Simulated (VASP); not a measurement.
SbBr:

```
Sb Br
1.0
     4.56051    0.00000    0.00000
     0.00000    4.56051    0.00000
     0.00000    0.00000    5.76260
Sb Br
2 2
Direct
  0.00000 0.50000 0.23510
  0.50000 0.00000 0.76490
  0.00000 0.00000 0.00000
  0.50000 0.50000 0.00000
```

| Quantity | Value |
| --- | --- |
| Program | VASP 6.6.1 |
| Task | relaxation of cell and atoms |
| Functional | PBE |
| Potentials or basis | VASP PAW PBE potentials, release 64 (Sb, Br) |
| Cutoff | 600 eV |
| k mesh | 4 × 4 × 4 |
| Occupations | gaussian, width 0.1 eV |
| Spin | no spin polarisation |

At the start: pressure 18.3 GPa; volume 29.96 Å³/atom.

Q: Where does the relaxation end?

A: Over 35 steps the energy falls by 1021.2 meV/atom and the volume is 31.76 Å³/atom (+6.0 %); space group P4/mmm (No. 123, to 0.05 Å).

The path:
```csv
step,energy change (eV),largest force (eV/Å),pressure (GPa),volume (Å³)
1,0.0000,3.7934,18.30,119.85
2,-2.0216,0.6873,-3.35,188.87
3,-2.3854,0.0279,-0.41,161.23
4,-2.3857,0.0203,-0.61,162.44
5,-2.4915,0.0345,-0.67,160.20
6,-2.7540,0.0438,-0.75,152.43
7,-3.2954,0.2735,-1.08,131.83
8,51.6401,0.8958,279.88,68.26
9,-3.3407,0.2414,-0.88,131.03
10,-2.1447,0.4573,9.93,103.46
11,-3.5512,0.3357,-0.68,125.50
12,-3.5520,0.4509,1.72,115.04
13,-3.6415,0.3956,-0.10,121.29
14,-3.6490,0.4254,0.27,119.58
15,-3.6992,0.5050,-0.08,121.32
16,-3.7186,0.4670,-0.62,123.61
17,-3.7206,0.4795,-0.50,123.04
18,-3.7358,0.4654,-0.49,123.18
19,-3.7789,0.4281,-0.46,123.58
20,-3.8552,0.3719,-0.44,124.38
21,-3.9685,0.2362,-0.53,125.99
22,-4.0119,0.0348,-1.22,129.26
23,-4.0342,0.0431,1.79,122.76
24,-4.0773,0.0530,0.24,125.65
25,-4.0773,0.0531,0.27,125.58
26,-4.0796,0.0516,-0.08,127.00
27,-4.0796,0.0516,-0.07,127.04
28,-4.0800,0.0482,0.05,126.82
29,-4.0800,0.0477,0.06,126.79
30,-4.0804,0.0462,0.05,126.84
31,-4.0814,0.0404,0.01,127.00
32,-4.0830,0.0293,-0.06,127.31
33,-4.0840,0.0063,-0.20,127.93
34,-4.0845,0.0027,-0.13,127.63
35,-4.0849,0.0039,0.01,127.05
```

Final structure:
```yaml
crystal:
  lattice:
    - [5.97368, 0.00000, 0.00000]
    - [0.00000, 5.97368, 0.00000]
    - [0.00000, 0.00000, 3.56034]
  atoms:
    - { symbol: Sb, position: [0.00000, 0.50000, 0.00226] }
    - { symbol: Sb, position: [0.50000, 0.00000, 0.99774] }
    - { symbol: Br, position: [0.00000, 0.00000, 0.00000] }
    - { symbol: Br, position: [0.50000, 0.50000, 0.00000] }
```

Caveat: this functional lacks dispersion, which binds the layers, so the pressure and a relaxed spacing across them are unreliable.

Cost: the PBE cell relaxation behind this (4 atoms in its input) took 7.7 min of wall time on one MPI rank of Intel Xeon Platinum 8559C (Emerald Rapids). Command: `mpirun -np 1 vasp_std > vasp.out`. The host was shared with other jobs, which can slow a run.

Checking the settings:

There is a warning in the output of the VASP run above:

```
Your highest band is occupied at some k-points! Unless you are
performing a calculation for an insulator or semiconductor, without
unoccupied bands, you have included TOO FEW BANDS!! Please increase
the parameter NBANDS in file INCAR to ensure that the highest band
is unoccupied at all k-points. It is always recommended to include
a few unoccupied bands to accelerate the convergence of
molecular-dynamics runs (even for insulators or semiconductors),
since the presence of unoccupied bands improves wavefunction
prediction and helps to suppress 'band-crossings'.
```

With 16 bands the highest one wasn't always empty. A run without an empty band can't tell whether further states should be occupied, and if they should, its results are off.

The run was repeated with this line in the INCAR, all else as before:

```
NBANDS = 23
```

The warning no longer appears.

|  | first run | second run |
| --- | --- | --- |
| relaxed volume per atom (Å³) | 31.76 | 31.85 |
| relaxed length of the first cell vector (Å) | 5.974 | 5.979 |
| relaxed length of the third cell vector (Å) | 3.560 | 3.564 |

Here the values hardly move, which could only be known by checking.

Both runs used VASP 6.6.1, the later one in a build with local bug fixes. The second took 17 min on one core of an Intel Xeon Platinum 8375C, on a shared host.
